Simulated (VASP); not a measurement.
# BP (I-4m2) in VASP: a series of runs

The runs below take BP through dielectric tensor, with r2SCAN.

Program: VASP 6.6.1. These are calculated values, not measurements. Logs are shortened: lines on timing, memory, paths and dates and some standing lists are left out, and cuts for length are marked.

### Step 1. The cell of the first run

Symmetry: I-4m2, No. 119, tetragonal system. Conventional cell: a = 3.176 Å, b = 3.176 Å, c = 4.555 Å, α = 90.00°, β = 90.00°, γ = 90.00°. Within 2.6 Å of B (site symmetry -4m2) lie 4 P at 1.95 Å. P (site symmetry -4m2) has 4 B at 1.95 Å within 2.6 Å.

### Step 2. Dielectric tensor, r2SCAN (epitaxial xy strain -1.0%)

File INCAR:

```
SYSTEM = BP
  PREC = Accurate
  ENCUT = 520
  EDIFF = 1E-8
  ISMEAR = 0
  SIGMA = 0.01
  LREAL = .False.
  LASPH = .True.
  NELM = 80
  ALGO = Normal
  ISIF = 2
  LWAVE = .False.
  LCHARG = .False.
  METAGGA = R2SCAN
  LMIXTAU = .True.
  LCALCEPS = .True.
```

File KPOINTS:

```
Automatic mesh
0
Gamma
  8 8 8
  0 0 0
```

File POSCAR:

```
BP
1.0
    0.0000000000      2.2456325122      2.2775840145
    2.2456325122      0.0000000000      2.2775840145
    2.2456325122      2.2456325122      0.0000000000
B P
1 1
Direct
    0.0000000000      0.0000000000      0.0000000000
    0.2500000000      0.2500000000      0.2500000000
```

Potentials or basis: VASP PAW PBE potentials, release 64 (B, P).

On the command line:

```bash
> cat potpaw_PBE.64/B/POTCAR potpaw_PBE.64/P/POTCAR > POTCAR
> mpirun -np 1 vasp_std > vasp.out
```

OUTCAR:

```text
SYSTEM = BP
   PREC = Accurate
   ENCUT = 520
   EDIFF = 1E-8
   ISMEAR = 0
   LREAL = .False.
   LASPH = .True.
   NELM = 80
   ISIF = 2
   METAGGA = R2SCAN

 ion  position               nearest neighbor table
   1  0.000  0.000  0.000-   2 1.95   2 1.95   2 1.95   2 1.95
   2  0.250  0.250  0.250-   1 1.95   1 1.95   1 1.95   1 1.95

  LATTYP: Found a body centered tetragonal cell.
 ALAT       =     3.1758039549
 C/A-ratio  =     1.4343353978

  Lattice vectors:

 A1 = (  -2.2456325122,   0.0000000000,   2.2775840145)
 A2 = (   2.2456325122,   0.0000000000,   2.2775840145)
 A3 = (   0.0000000000,   2.2456325122,  -2.2775840145)

Analysis of symmetry for initial positions (statically):
=====================================================================
 Subroutine PRICEL returns:
 Original cell was already a primitive cell.

 Routine SETGRP: Setting up the symmetry group for a
 body centered tetragonal supercell.

 Subroutine GETGRP returns: Found  8 space group operations
 (whereof  8 operations were pure point group operations)
 out of a pool of 16 trial point group operations.

The static configuration has the point symmetry D_2d.

Analysis of symmetry for dynamics (positions and initial velocities):
=====================================================================
 Subroutine PRICEL returns:
 Original cell was already a primitive cell.

 Routine SETGRP: Setting up the symmetry group for a
 body centered tetragonal supercell.

 Subroutine GETGRP returns: Found  8 space group operations
 (whereof  8 operations were pure point group operations)
 out of a pool of 16 trial point group operations.

The dynamic configuration has the point symmetry D_2d.

 Subroutine INISYM returns: Found  8 space group operations
 (whereof  8 operations are pure point group operations),
 and found     1 'primitive' translations

----------------------------------------------------------------------------------------

                                     Primitive cell

  volume of cell :      22.9711

  direct lattice vectors                    reciprocal lattice vectors
     0.000000000  2.245632512  2.277584014    -0.222654418  0.222654418  0.219530870
     2.245632512  0.000000000  2.277584014     0.222654418 -0.222654418  0.219530870
     2.245632512  2.245632512  0.000000000     0.222654418  0.222654418 -0.219530870

  length of vectors
     3.198476875  3.198476875  3.175803955     0.383853856  0.383853856  0.383853856

  position of ions in fractional coordinates (direct lattice)
     0.000000000  0.000000000  0.000000000
     0.250000000  0.250000000  0.250000000

  ion indices of the primitive-cell ions
   primitive index   ion index
                 1           1
                 2           2

----------------------------------------------------------------------------------------

 KPOINTS: Automatic mesh

Automatic generation of k-mesh.
 Grid dimensions read from file:
 generate k-points for:    8    8    8

 Generating k-lattice:

  Cartesian coordinates                     Fractional coordinates (reciprocal lattice)
    -0.027831802  0.027831802  0.027441359     0.125000000  0.000000000  0.000000000
     0.027831802 -0.027831802  0.027441359     0.000000000  0.125000000  0.000000000
     0.027831802  0.027831802 -0.027441359    -0.000000000 -0.000000000  0.125000000

  Length of vectors
     0.047981732  0.047981732  0.047981732

  Shift w.r.t. Gamma in fractional coordinates (k-lattice)
     0.000000000  0.000000000  0.000000000

 Subroutine IBZKPT returns following result:
 ===========================================

 Found     59 irreducible k-points:

 Following reciprocal coordinates:
            Coordinates               Weight
  0.000000  0.000000  0.000000      1.000000
  0.125000  0.000000  0.000000      8.000000
  0.250000  0.000000  0.000000      8.000000
  0.375000  0.000000  0.000000      8.000000
  0.500000  0.000000  0.000000      4.000000
  0.125000  0.125000  0.000000      2.000000
[... 16 lines left out ...]
  0.250000  0.000000  0.125000     16.000000
  0.375000  0.000000  0.125000     16.000000
 [... further k-points ...]
   k-points           NKPTS =     59   k-points in BZ     NKDIM =     59   number of bands    NBANDS=      8
   number of dos      NEDOS =    301   number of ions     NIONS =      2
   total plane-waves  NPLWV =  13824
   dimension x,y,z NGX =    24 NGY =   24 NGZ =   24
   dimension x,y,z NGXF=    48 NGYF=   48 NGZF=   48
   ions per type =               1   1
   NGX,Y,Z   is equivalent  to a cutoff of  12.47, 12.47, 12.56 a.u.
   NGXF,Y,Z  is equivalent  to a cutoff of  24.95, 24.95, 25.13 a.u.
 SYSTEM =  BP
   PREC   = accura    normal or accurate (medium, high low for compatibility)
   ISTART =      0    job   : 0-new  1-cont  2-samecut
   ICHARG =      2    charge: 1-file 2-atom 10-const
   ISPIN  =      1    spin polarized calculation?
   LNONCOLLINEAR =      F non collinear calculations
   LSORBIT =      F    spin-orbit coupling
   LASPH  =      T    aspherical Exc in radial PAW
   ENCUT  =  520.0 eV  38.22 Ry    6.18 a.u.   5.95  5.95  5.90*2*pi/ulx,y,z
   NELM   =     80;   NELMIN=  2; NELMDL= -5     # of ELM steps
   EDIFF  = 0.1E-07   stopping-criterion for ELM
   LREAL  =      F    real-space projection
   EDIFFG = 0.1E-06   stopping-criterion for IOM
   NSW    =      0    number of steps for IOM
   IBRION =     -1    ionic relax: 0-MD 1-quasi-New 2-CG
   NFREE  =      0    steps in history (QN), initial steepest desc. (CG)
   ISIF   =      2    stress and relaxation
   ISYM   =      2    0-nonsym 1-usesym 2-fastsym
   POTIM  = 0.5000    time-step for ionic-motion
   TEBEG  =    0.0;   TEEND  =   0.0 temperature during run
   PSTRESS=    0.0 pullay stress
   NELECT =       8.0000    total number of electrons
   NUPDOWN=      -1.0000    fix difference up-down
   EMIN   =  10.00;   EMAX   =-10.00  energy-range for DOS
   EFERMI =   0.00;   METHOD = LEGACY
   ISMEAR =     0;   SIGMA  =   0.01  broadening in eV -4-tet -1-fermi 0-gaus
   EFERMI_NEDOS =   21; number of points for ismear=-14 and -15
   IALGO  =     38    algorithm
   IMIX   =      4    mixing-type and parameters
     AMIX     =   0.40;   BMIX     =  1.00
     AMIX_MAG =   1.60;   BMIX_MAG =  1.00
  volume/ion in A,a.u.               =      11.49        77.51
  Fermi-wavevector in a.u.,A,eV,Ry     =   1.151801  2.176589 18.050118  1.326646
  Thomas-Fermi vector in A             =   2.288457
   LORBIT       =      0    0 simple, 1 ext, 2 COOP (PROOUT), +10 PAW based schemes
   METAGGA = R2SCAN    functional components
   LHFCALC =     F    Hartree Fock is set to
   AEXX    =    0.0000 exact exchange contribution
   IVDW    =     0    specifies the selected vdW correction
   LEPSILON=     F    determine dielectric tensor
   LRPA    =     F    only Hartree local field effects (RPA)
   LRPA       =     F
 non-spin polarized calculation
 Gauss-broadening in eV      SIGMA  =   0.01
  energy-cutoff  :      520.00
  volume of cell :       22.97
 maximum number of plane-waves:       636
   NGX = 11   NGY = 11   NGZ = 11

 number of electron       8.0000001 magnetization

 Free energy of the ion-electron system (eV)
  ---------------------------------------------------
  ext. energy  EPLUGINS =         0.00000000
  ---------------------------------------------------
  free energy    TOTEN  =       -17.30449488 eV

  energy without entropy =      -17.30449488  energy(sigma->0) =      -17.30449488

 E-fermi :   7.6841     XC(G=0): -11.5775

 val. band max:        7.6438128324   @ k =   0.0000   0.0000   0.0000
 cond. band min:   10000.0000000000   @ k =   0.0000   0.0000   0.0000
 fundamental gap:   9992.3561871676
 Fermi energy:         7.6841244682

 k-point     1 :       0.0000    0.0000    0.0000
  band No.  band energies     occupation
      1      -8.8239      2.00000
      2       7.4924      2.00000
      3       7.6433      2.00000
      4       7.6438      2.00000
      5   10000.0000      0.00000
      6   10000.0000      0.00000
      7   10000.0000      0.00000
      8   10000.0000      0.00000
[... 243 lines left out ...]
 k-point    24 :       0.3750    0.0000    0.1250
  band No.  band energies     occupation
      1      -6.5136      2.00000
      2       0.5865      2.00000
      3       5.0551      2.00000
      4       5.2152      2.00000
      5   10000.0000      0.00000
      6   10000.0000      0.00000
      7   10000.0000      0.00000
      8   10000.0000      0.00000

 [... further k-points ...]

------------------------ aborting loop because EDIFF is reached ----------------------------------------

            Ionic dipole moment: p[ion]=(     5.61408     5.61408     5.69396 ) |e| Angst

 Total electronic dipole moment: p[elc]=(     0.00103     0.00103     0.01089 ) |e| Angst

 MACROSCOPIC STATIC DIELECTRIC TENSOR (including local field effects)
 ------------------------------------------------------
           8.561966     0.000000     0.000000
           0.000000     8.561966     0.000000
           0.000000     0.000000     8.765607
 ------------------------------------------------------

 PIEZOELECTRIC TENSOR (including local field effects) (e Angst)
          XX          YY          ZZ          XY          YZ          ZX
  --------------------------------------------------------------------------------
  x    -0.00000     0.00000    -0.00000    -0.00000     0.14032     0.00000
  y     0.00000    -0.00000    -0.00000     0.00000     0.00000     0.14032
  z     0.00000     0.00000     0.00000     0.11620     0.00000     0.00000

 PIEZOELECTRIC TENSOR (including local field effects) (C/m^2)
          XX          YY          ZZ          XY          YZ          ZX
  --------------------------------------------------------------------------------
  x    -0.00000     0.00000    -0.00000    -0.00000     0.09787     0.00000
  y     0.00000    -0.00000    -0.00000     0.00000     0.00000     0.09787
  z     0.00000     0.00000     0.00000     0.08105     0.00000     0.00000

 BORN EFFECTIVE CHARGES (including local field effects) (in |e|, cummulative output)
 ---------------------------------------------------------------------------------
 ion    1
    1    -0.50184    -0.00000     0.00000
    2     0.00000    -0.50184     0.00000
    3     0.00000     0.00000    -0.48424
 ion    2
    1     0.50184     0.00000     0.00000
    2    -0.00000     0.50184     0.00000
    3     0.00000     0.00000     0.48424

  FORCE on cell =-STRESS in cart. coord.  units (eV):
  Direction    XX          YY          ZZ          XY          YZ          ZX
  --------------------------------------------------------------------------------------
  -------------------------------------------------------------------------------------
  Total        0.5279989      0.5279989     -0.0768708      0.0000000      0.0000000      0.0000000
  in kB       36.8266201     36.8266201     -5.3615462      0.0000000      0.0000000      0.0000000
  external PRESSURE =      22.7638980 kB  Pullay stress =       0.0000000 kB

 VOLUME and BASIS-vectors are now :
 -----------------------------------------------------------------------------
  energy-cutoff  :      520.00
  volume of cell :       22.97
      direct lattice vectors                 reciprocal lattice vectors
     0.000000000  2.245632512  2.277584014    -0.222654418  0.222654418  0.219530870
     2.245632512  0.000000000  2.277584014     0.222654418 -0.222654418  0.219530870
     2.245632512  2.245632512  0.000000000     0.222654418  0.222654418 -0.219530870

 POSITION                                       TOTAL-FORCE (eV/Angst)
 -----------------------------------------------------------------------------------
      0.00000      0.00000      0.00000         0.000000      0.000000      0.000000
      1.12282      1.12282      1.13879        -0.000000     -0.000000     -0.000000
 -----------------------------------------------------------------------------------
    total drift:                                0.000000      0.000000      0.000000

  FREE ENERGIE OF THE ION-ELECTRON SYSTEM (eV)
  ---------------------------------------------------
  free  energy   TOTEN  =       -17.3044948828 eV

  energy  without entropy=      -17.3044948828  energy(sigma->0) =      -17.30449488
```

It took 19 min on 1 thread of AMD EPYC 9R45 (Zen 5), shared host; peak memory 0.29 GiB.

Results:

- Band gap on the k mesh: 1.34 eV (least direct gap 3.59 eV)
- Electronic dielectric tensor (diagonal): 8.56, 8.56, 8.77
- Born charges (mean of the diagonal): B -0.50; P +0.50 e

Electronic dielectric tensor:
```
8.56 0.00 0.00
0.00 8.56 0.00
0.00 0.00 8.77
```

Born effective charge tensors (e):
atom 1, B
```
-0.50  0.00  0.00
 0.00 -0.50  0.00
 0.00  0.00 -0.48
```
atom 2, P
```
0.50 0.00 0.00
0.00 0.50 0.00
0.00 0.00 0.48
```

Dipole moments of the cell (e·Å, modulo the quantum; the electronic one includes what the last applied field induces): ionic 5.614, 5.614, 5.694; electronic 0.001, 0.001, 0.011

Caveat: the cell differs from its parent crystal (epitaxial xy strain -1.0%); the PAW data sets were made with another functional, which shifts forces and pressure a little. A k mesh can miss the band edges.

(Continued in part 2 of 2.)

Where the log of VASP gives a gap of about 10000 eV, its empty bands hold a placeholder energy. The results here don't use that gap.

Follow-up:

There is a warning in the output of one of the VASP runs behind these results (BP, r2SCAN, 8×8×8 mesh):

```
One or more components of EFIELD_PEAD are too large for comfort. In
all probability, you are too near to the onset of Zener tunneling.
Possible SOLUTIONS:
) Choose a smaller electric field.
) Use a less dense grid of k-points.
```

The finite field is too strong for this gap and k mesh. Near the onset of Zener tunnelling the polarised state is no longer stable, and the response needn't be linear. A weaker field also needs a tight EDIFF, as the signal shrinks with it.

The run was repeated with this line in the INCAR, all else as before:

```
EFIELD_PEAD = 0.002 0.002 0.002
```

The warning no longer appears.

|  | first run | second run |
| --- | --- | --- |
| electronic dielectric constant, mean of the diagonal | 8.63 | 8.56 |

Here the values hardly move, which could only be known by checking.

Both runs used VASP 6.6.1, the later one in a build with local bug fixes. The second took 7.5 min on one core of an Intel Xeon 6975P-C, on a shared host.
